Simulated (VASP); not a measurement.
# PbSe (F-43m) in VASP: G0W0 quasiparticle levels with PBE

Aim: the G0W0 quasiparticle levels of PbSe with PBE.

Program: VASP 6.6.1. These are calculated values, not measurements. Logs are shortened: lines on timing, memory, paths and dates and some standing lists are left out, and cuts for length are marked.

## 1. The cell of the first run

It takes space group F-43m (No. 216, cubic). The conventional cell has a = 6.846 Å, b = 6.846 Å, c = 6.846 Å, α = 90.00°, β = 90.00°, γ = 90.00°. Pb (site symmetry -43m) has 4 Se at 2.96 Å within 3.9 Å. Se (site symmetry -43m) has 4 Pb at 2.96 Å within 3.9 Å.

## 2. G0W0 quasiparticle levels, PBE

POSCAR

```
PbSe
1.0
    0.0000000000      3.4232041400      3.4232041400
    3.4232041400      0.0000000000      3.4232041400
    3.4232041400      3.4232041400      0.0000000000
Pb Se
1 1
Direct
    0.0000000000      0.0000000000      0.0000000000
    0.2500000000      0.2500000000      0.2500000000
```

INCAR.step1

```
ALGO = Normal ; EDIFF = 1E-8
ENCUT = 500 ; GGA = PE
ISMEAR = 0 ; LASPH = T
LCHARG = F ; LREAL = F
LWAVE = T ; NELM = 100
PREC = Accurate ; SIGMA = 0.01
```

INCAR.step2

```
ALGO = Exact ; EDIFF = 1E-8
ENCUT = 500 ; GGA = PE
ISMEAR = 0 ; ISTART = 1
LASPH = T ; LCHARG = F
LOPTICS = T ; LREAL = F
LWAVE = T ; NBANDS = 221
NELM = 1 ; PREC = Accurate
SIGMA = 0.01
```

INCAR.step3

```
ALGO = EVGW0 ; EDIFF = 1E-8
ENCUT = 500 ; ENCUTGW = 60
GGA = PE ; ISMEAR = 0
ISTART = 1 ; LASPH = T
LCHARG = F ; LREAL = F
LWAVE = F ; NBANDS = 221
NBANDSGW = 19 ; NELMGW = 1
NOMEGA = 48 ; PREC = Accurate
PRECFOCK = Fast ; SIGMA = 0.01
```

KPOINTS

```
k-points
0
Gamma
  2 2 2
```

Potentials or basis: VASP PAW PBE potentials, release 64 (Pb_d_GW, Se_GW).

Command:

```
cat potpaw_PBE.64/Pb_d_GW/POTCAR potpaw_PBE.64/Se_GW/POTCAR > POTCAR
cp INCAR.step1 INCAR
mpirun -np 1 vasp_std > vasp.out
cp INCAR.step2 INCAR
mpirun -np 1 vasp_std > vasp.out
cp INCAR.step3 INCAR
mpirun -np 1 vasp_std > vasp.out
```

OUTCAR:

```text
EDIFF = 1E-8
   ENCUT = 500
   ENCUTGW = 60
   GGA = PE
   ISMEAR = 0
   ISTART = 1
   LASPH = T
   LREAL = F
   NELMGW = 1
   PREC = Accurate
   PRECFOCK = Fast

 ion  position               nearest neighbor table
   1  0.000  0.000  0.000-   2 2.96   2 2.96   2 2.96   2 2.96
   2  0.250  0.250  0.250-   1 2.96   1 2.96   1 2.96   1 2.96

  LATTYP: Found a face centered cubic cell.
 ALAT       =     6.8464082800

  Lattice vectors:

 A1 = (   0.0000000000,   3.4232041400,   3.4232041400)
 A2 = (   3.4232041400,   0.0000000000,   3.4232041400)
 A3 = (   3.4232041400,   3.4232041400,   0.0000000000)

Analysis of symmetry for initial positions (statically):
=====================================================================
 Subroutine PRICEL returns:
 Original cell was already a primitive cell.

 Routine SETGRP: Setting up the symmetry group for a
 face centered cubic supercell.

 Subroutine GETGRP returns: Found 24 space group operations
 (whereof 24 operations were pure point group operations)
 out of a pool of 48 trial point group operations.

The static configuration has the point symmetry T_d .

Analysis of symmetry for dynamics (positions and initial velocities):
=====================================================================
 Subroutine PRICEL returns:
 Original cell was already a primitive cell.

 Routine SETGRP: Setting up the symmetry group for a
 face centered cubic supercell.

 Subroutine GETGRP returns: Found 24 space group operations
 (whereof 24 operations were pure point group operations)
 out of a pool of 48 trial point group operations.

The dynamic configuration has the point symmetry T_d .

 Subroutine INISYM returns: Found 24 space group operations
 (whereof 24 operations are pure point group operations),
 and found     1 'primitive' translations

----------------------------------------------------------------------------------------

                                     Primitive cell

  volume of cell :      80.2284

  direct lattice vectors                    reciprocal lattice vectors
     0.000000000  3.423204140  3.423204140    -0.146061987  0.146061987  0.146061987
     3.423204140  0.000000000  3.423204140     0.146061987 -0.146061987  0.146061987
     3.423204140  3.423204140  0.000000000     0.146061987  0.146061987 -0.146061987

  length of vectors
     4.841141722  4.841141722  4.841141722     0.252986783  0.252986783  0.252986783

  position of ions in fractional coordinates (direct lattice)
     0.000000000  0.000000000  0.000000000
     0.250000000  0.250000000  0.250000000

  ion indices of the primitive-cell ions
   primitive index   ion index
                 1           1
                 2           2

----------------------------------------------------------------------------------------

 KPOINTS: k-points

Automatic generation of k-mesh.
 Grid dimensions read from file:
 generate k-points for:    2    2    2

 Generating k-lattice:

  Cartesian coordinates                     Fractional coordinates (reciprocal lattice)
    -0.073030994  0.073030994  0.073030994     0.500000000  0.000000000  0.000000000
     0.073030994 -0.073030994  0.073030994     0.000000000  0.500000000  0.000000000
     0.073030994  0.073030994 -0.073030994     0.000000000  0.000000000  0.500000000

  Length of vectors
     0.126493392  0.126493392  0.126493392

  Shift w.r.t. Gamma in fractional coordinates (k-lattice)
     0.000000000  0.000000000  0.000000000

 Subroutine IBZKPT returns following result:
 ===========================================

 Found      3 irreducible k-points:

 Following reciprocal coordinates:
            Coordinates               Weight
  0.000000  0.000000  0.000000      1.000000
  0.500000  0.000000  0.000000      4.000000
  0.500000  0.500000  0.000000      3.000000
   k-points           NKPTS =      3   k-points in BZ     NKDIM =      8   number of bands    NBANDS=    221
   number of dos      NEDOS =    301   number of ions     NIONS =      2
   total plane-waves  NPLWV =  46656
   dimension x,y,z NGX =    36 NGY =   36 NGZ =   36
   dimension x,y,z NGXF=    72 NGYF=   72 NGZF=   72
   ions per type =               1   1
   NGX,Y,Z   is equivalent  to a cutoff of  12.36, 12.36, 12.36 a.u.
   NGXF,Y,Z  is equivalent  to a cutoff of  24.72, 24.72, 24.72 a.u.
 SYSTEM =  unknown system
   PREC   = accura    normal or accurate (medium, high low for compatibility)
   ISTART =      1    job   : 0-new  1-cont  2-samecut
   ICHARG =      0    charge: 1-file 2-atom 10-const
   ISPIN  =      1    spin polarized calculation?
   LNONCOLLINEAR =      F non collinear calculations
   LSORBIT =      F    spin-orbit coupling
   LASPH  =      T    aspherical Exc in radial PAW
   ENCUT  =  500.0 eV  36.75 Ry    6.06 a.u.   8.83  8.83  8.83*2*pi/ulx,y,z
   NELM   =     60;   NELMIN=  2; NELMDL=  0     # of ELM steps
   EDIFF  = 0.1E-07   stopping-criterion for ELM
   LREAL  =      F    real-space projection
   EDIFFG = 0.1E-06   stopping-criterion for IOM
   NSW    =      0    number of steps for IOM
   IBRION =     -1    ionic relax: 0-MD 1-quasi-New 2-CG
   NFREE  =      0    steps in history (QN), initial steepest desc. (CG)
   ISIF   =      0    stress and relaxation
   ISYM   =      3    0-nonsym 1-usesym 2-fastsym
   POTIM  = 0.5000    time-step for ionic-motion
   TEBEG  =    0.0;   TEEND  =   0.0 temperature during run
   PSTRESS=    0.0 pullay stress
   NELECT =      22.0000    total number of electrons
   NUPDOWN=      -1.0000    fix difference up-down
   EMIN   =  10.00;   EMAX   =-10.00  energy-range for DOS
   EFERMI =   0.00;   METHOD = LEGACY
   ISMEAR =     0;   SIGMA  =   0.01  broadening in eV -4-tet -1-fermi 0-gaus
   EFERMI_NEDOS =   21; number of points for ismear=-14 and -15
   IALGO  =     38    algorithm
   IMIX   =      4    mixing-type and parameters
     AMIX     =   0.40;   BMIX     =  1.00
     AMIX_MAG =   1.60;   BMIX_MAG =  1.00
  volume/ion in A,a.u.               =      40.11       270.70
  Fermi-wavevector in a.u.,A,eV,Ry     =   1.063587  2.009888 15.391139  1.131217
  Thomas-Fermi vector in A             =   2.199077
   LORBIT       =      0    0 simple, 1 ext, 2 COOP (PROOUT), +10 PAW based schemes
   GGA     = PE    functional components
   LHFCALC =     T    Hartree Fock is set to
   PRECFOCK=fast      Normal, Fast or Accurate (Low or Medium for compatibility)
   ENCUT4O =  -1.0   cutoff for four orbital integrals eV
   NKREDX  =     1    reduce k-point grid by
   NKREDY  =     1    reduce k-point grid by
   NKREDZ  =     1    reduce k-point grid by
   AEXX    =    1.0000 exact exchange contribution
   HFSCREEN=    0.0000 screening length (either q_TF or 0.3 A-1)
   HFSCREENC=   0.0000 screening length for correlation (either q_TF or 0.3 A-1)
   ENCUTFOCK=  -1.0 apply spherical cutoff to Coloumb kernel
   IVDW    =     0    specifies the selected vdW correction
   LEPSILON=     F    determine dielectric tensor
   LRPA    =     F    only Hartree local field effects (RPA)
   LRPAFORCE           =     F    calculate RPA forces
   ENCUTGW             =  60.0    cutoff for response function in eV
   ENCUTGWSOFT         =  48.0    soft cutoff for Coulomb kernel in GW response function in eV
   ENCUTLF             =  -1.0    cutoff for local field effects
   NELMGW              =     1    number of iterations in solving QP/BSE equation
   NELMHF              =     1    number of iterations in the inner HF iteration
   NKREDLFX            =     1    NKREDLFY  =   1   NKREDLFZ  =   1
 non-spin polarized calculation
 Gauss-broadening in eV      SIGMA  =   0.01
  energy-cutoff  :      500.00
  volume of cell :       80.23
 maximum number of plane-waves:      2085
 NGX is ok and might be reduce to    36
  NGX = 20; NGY = 20; NGZ = 20
   NGX = 17   NGY = 17   NGZ = 17
 maximum number of plane-waves:        92
 NGX is ok and might be reduce to    14

 QP shifts <psi_nk| G(iteration)W_0 |psi_nk>: iteration 1
 for sc-GW calculations column KS-energies equals QP-energies in previous step
 and V_xc(KS)=  KS-energies - (<T + V_ion + V_H > + <T+V_H+V_ion>^1  + <V_x>^1)

 k-point   1 :       0.0000    0.0000    0.0000
  band No.  KS-energies  QP-energies   sigma(KS)   V_xc(KS)     V^pw_x(r,r')   Z            occupation Imag(sigma)

      1    -138.4844    -166.8272     -30.0330       5.4449     -36.1813       0.7989       2.0000       1.2406
      2     -15.7943     -25.0195     -21.1845      -9.8710     -25.3318       0.8154       2.0000       1.1420
      3     -15.7943     -25.0195     -21.1845      -9.8710     -25.3318       0.8154       2.0000       1.1420
      4     -15.7943     -25.0195     -21.1845      -9.8710     -25.3318       0.8154       2.0000       1.1420
      5     -15.7631     -25.0031     -21.1900      -9.8513     -25.3064       0.8149       2.0000       1.1142
      6     -15.7631     -25.0031     -21.1900      -9.8513     -25.3064       0.8149       2.0000       1.1142
      7     -11.8059     -13.4592     -14.2134     -12.1612     -19.4354       0.8056       2.0000       2.3126
      8      -5.4180      -7.3241     -14.2407     -11.9421     -15.8444       0.8293       2.0000       0.8402
      9      -0.6340      -1.8776     -12.8949     -11.3681     -14.5978       0.8145       2.0000       0.6893
     10      -0.6340      -1.8776     -12.8949     -11.3681     -14.5978       0.8145       2.0000       0.6893
     11      -0.6340      -1.8776     -12.8949     -11.3681     -14.5978       0.8145       2.0000       0.6893
     12       3.1030       3.5782      -8.4303      -8.9929      -5.5278       0.8446       0.0000      -0.6278
     13       3.1030       3.5782      -8.4303      -8.9929      -5.5278       0.8446       0.0000      -0.6278
     14       3.1030       3.5782      -8.4303      -8.9929      -5.5278       0.8446       0.0000      -0.6278
     15       5.6649       5.8739      -5.6465      -5.8884      -2.5056       0.8644       0.0000      -0.6799
     16       9.2263       9.8558      -7.0677      -7.8039      -3.4392       0.8552       0.0000      -0.8676
     17       9.2263       9.8558      -7.0677      -7.8039      -3.4392       0.8552       0.0000      -0.8676
     18      10.0205      10.4971      -5.3566      -5.9027      -1.7691       0.8726       0.0000      -0.9407
     19      10.0205      10.4971      -5.3566      -5.9027      -1.7691       0.8726       0.0000      -0.9407

 k-point   2 :       0.5000    0.0000    0.0000
  band No.  KS-energies  QP-energies   sigma(KS)   V_xc(KS)     V^pw_x(r,r')   Z            occupation Imag(sigma)

      1    -138.4842    -166.7009     -30.0330       5.4465     -36.1812       0.7953       2.0000       1.2405
      2     -15.8204     -24.9500     -21.0907      -9.8987     -25.2762       0.8157       2.0000       1.1707
      3     -15.7866     -25.0023     -21.1913      -9.8701     -25.3331       0.8140       2.0000       1.1358
      4     -15.7866     -25.0023     -21.1913      -9.8701     -25.3331       0.8140       2.0000       1.1358
      5     -15.7606     -24.9684     -21.1964      -9.8540     -25.3133       0.8118       2.0000       1.1134
      6     -15.7606     -24.9684     -21.1964      -9.8540     -25.3133       0.8118       2.0000       1.1134
      7     -11.2105     -12.8039     -14.5263     -12.5300     -19.6782       0.7982       2.0000       2.1798
      8      -6.9083      -9.1663     -13.8863     -11.1823     -16.0790       0.8351       2.0000       1.1420
      9      -1.1646      -2.4786     -12.5755     -10.9712     -14.2731       0.8190       2.0000       0.7164
     10      -1.1646      -2.4786     -12.5755     -10.9712     -14.2731       0.8190       2.0000       0.7164
     11      -1.0242      -2.3242     -11.4848      -9.9186     -12.5621       0.8301       2.0000       0.5650
     12       3.8682       4.4154      -8.3765      -9.0230      -5.4010       0.8465       0.0000      -0.6690
     13       3.8682       4.4154      -8.3765      -9.0230      -5.4010       0.8465       0.0000      -0.6690
     14       4.6400       5.4211      -9.1711     -10.1001      -6.2549       0.8408       0.0000      -0.6717
     15       7.5063       7.7706      -5.1474      -5.4532      -1.8214       0.8646       0.0000      -0.7704
     16       8.8504       9.4410      -6.9175      -7.6037      -3.5018       0.8607       0.0000      -0.8246
     17       9.3597      10.0325      -6.8225      -7.6052      -3.1969       0.8597       0.0000      -0.9058
     18       9.3597      10.0325      -6.8225      -7.6052      -3.1969       0.8597       0.0000      -0.9058
     19      11.0558      11.7880      -7.1241      -7.9738      -3.3165       0.8617       0.0000      -0.9689

 k-point   3 :       0.5000    0.5000    0.0000
  band No.  KS-energies  QP-energies   sigma(KS)   V_xc(KS)     V^pw_x(r,r')   Z            occupation Imag(sigma)

      1    -138.4842    -166.8122     -30.0330       5.4463     -36.1812       0.7984       2.0000       1.2405
      2     -15.8388     -24.9482     -21.0529      -9.9044     -25.2543       0.8171       2.0000       1.1853
      3     -15.7751     -24.9737     -21.2108      -9.8750     -25.3490       0.8115       2.0000       1.1290
      4     -15.7751     -24.9737     -21.2108      -9.8750     -25.3490       0.8115       2.0000       1.1290
      5     -15.7694     -25.0095     -21.1787      -9.8481     -25.2986       0.8155       2.0000       1.1193
      6     -15.7569     -24.9497     -21.1991      -9.8534     -25.3139       0.8102       2.0000       1.1115
      7     -10.9782     -12.5121     -14.6373     -12.7046     -19.7961       0.7937       2.0000       2.1457
      8      -7.2643      -9.6581     -13.9294     -11.0858     -16.1862       0.8418       2.0000       1.1875
      9      -1.8591      -3.2637     -12.1486     -10.4436     -13.8647       0.8238       2.0000       0.7646
     10      -1.8591      -3.2637     -12.1486     -10.4436     -13.8647       0.8238       2.0000       0.7646
     11       0.4652      -0.6811     -12.2000     -10.8057     -13.2507       0.8221       2.0000       0.5208
     12       1.6367       1.9203      -7.2909      -7.6243      -4.4775       0.8505       0.0000      -0.5831
     13       5.8457       6.7436      -9.2877     -10.3493      -6.0647       0.8459       0.0000      -0.8217
     14       5.8457       6.7436      -9.2877     -10.3493      -6.0647       0.8459       0.0000      -0.8217
     15       6.8541       7.4423      -6.7119      -7.3995      -3.5420       0.8556       0.0000      -0.7192
     16       8.9456       9.4609      -7.0497      -7.6481      -3.5642       0.8611       0.0000      -0.8538
     17      10.7155      11.7435      -7.1241      -8.3307      -3.2847       0.8520       0.0000      -0.9123
     18      10.8860      11.6531      -7.1001      -7.9940      -3.3979       0.8581       0.0000      -0.9002
     19      10.8860      11.6531      -7.1001      -7.9940      -3.3979       0.8581       0.0000      -0.9002
```

It took 4 min on 1 thread of AMD EPYC 7R13, shared host; peak memory 0.61 GiB.

What came out:

- Band gap on the k mesh, mean-field level: 1.17 eV, direct
- Quasiparticle gap: 2.60 eV
- Least direct quasiparticle gap: 2.60 eV

Mean-field levels at points of the mesh, in eV from the valence-band top:
| k point | band 9 | band 10 | band 11 | band 12 | band 13 | band 14 |
| --- | --- | --- | --- | --- | --- | --- |
| (0.00, 0.00, 0.00) | -1.10 | -1.10 | -1.10 | 2.64 | 2.64 | 2.64 |
| (0.50, 0.00, 0.00) | -1.63 | -1.63 | -1.49 | 3.40 | 3.40 | 4.17 |
| (0.50, 0.50, 0.00) | -2.32 | -2.32 | 0.00 | 1.17 | 5.38 | 5.38 |

Caveat: the k points lie up to 0.79 Å⁻¹ apart; screening cutoff and mesh are small and nothing is extrapolated, so the quasiparticle values aren't converged; spin-orbit coupling is left out, which moves the levels of the heavy elements. A k mesh can miss the band edges.

Follow-up:

There is a warning in the output of the VASP run above:

```
Automatic setting of frequency mesh for GW failed. Frequency mesh
properly not suitable for determining QP energies. Consider
increasing number of kpoints.
```

The frequency grid, with NOMEGA = 48 and OMEGAMAX left to VASP, is too coarse for a Kohn–Sham gap of 1.17 eV. The warning speaks of k-points, but it appears when OMEGAMAX/NOMEGA is more than about half the Kohn–Sham gap, and a denser frequency grid ends it on the same k mesh.

So the calculation was run again with these lines in the INCAR, and nothing else changed:

```
NOMEGA = 96
OMEGAMAX = 30
```

The warning no longer appears. A third run, with NOMEGA = 192, tests whether that is enough.

|  | first run | second run | third run |
| --- | --- | --- | --- |
| quasiparticle gap (eV) | 2.60 | 1.70 | 1.68 |

The coarse grid made the gap 0.90 eV wider than the second run's. Refining further moves it by only 0.02 eV, so about 1.68 eV is the value to keep from these settings. The k mesh, the bands and the response cutoff are unchanged, so this says nothing about their convergence.

All runs used VASP 6.6.1, the later ones in a build with local bug fixes that don't change this comparison. The second took 60 s on one core of an Intel Xeon 6975P-C, on a shared host.
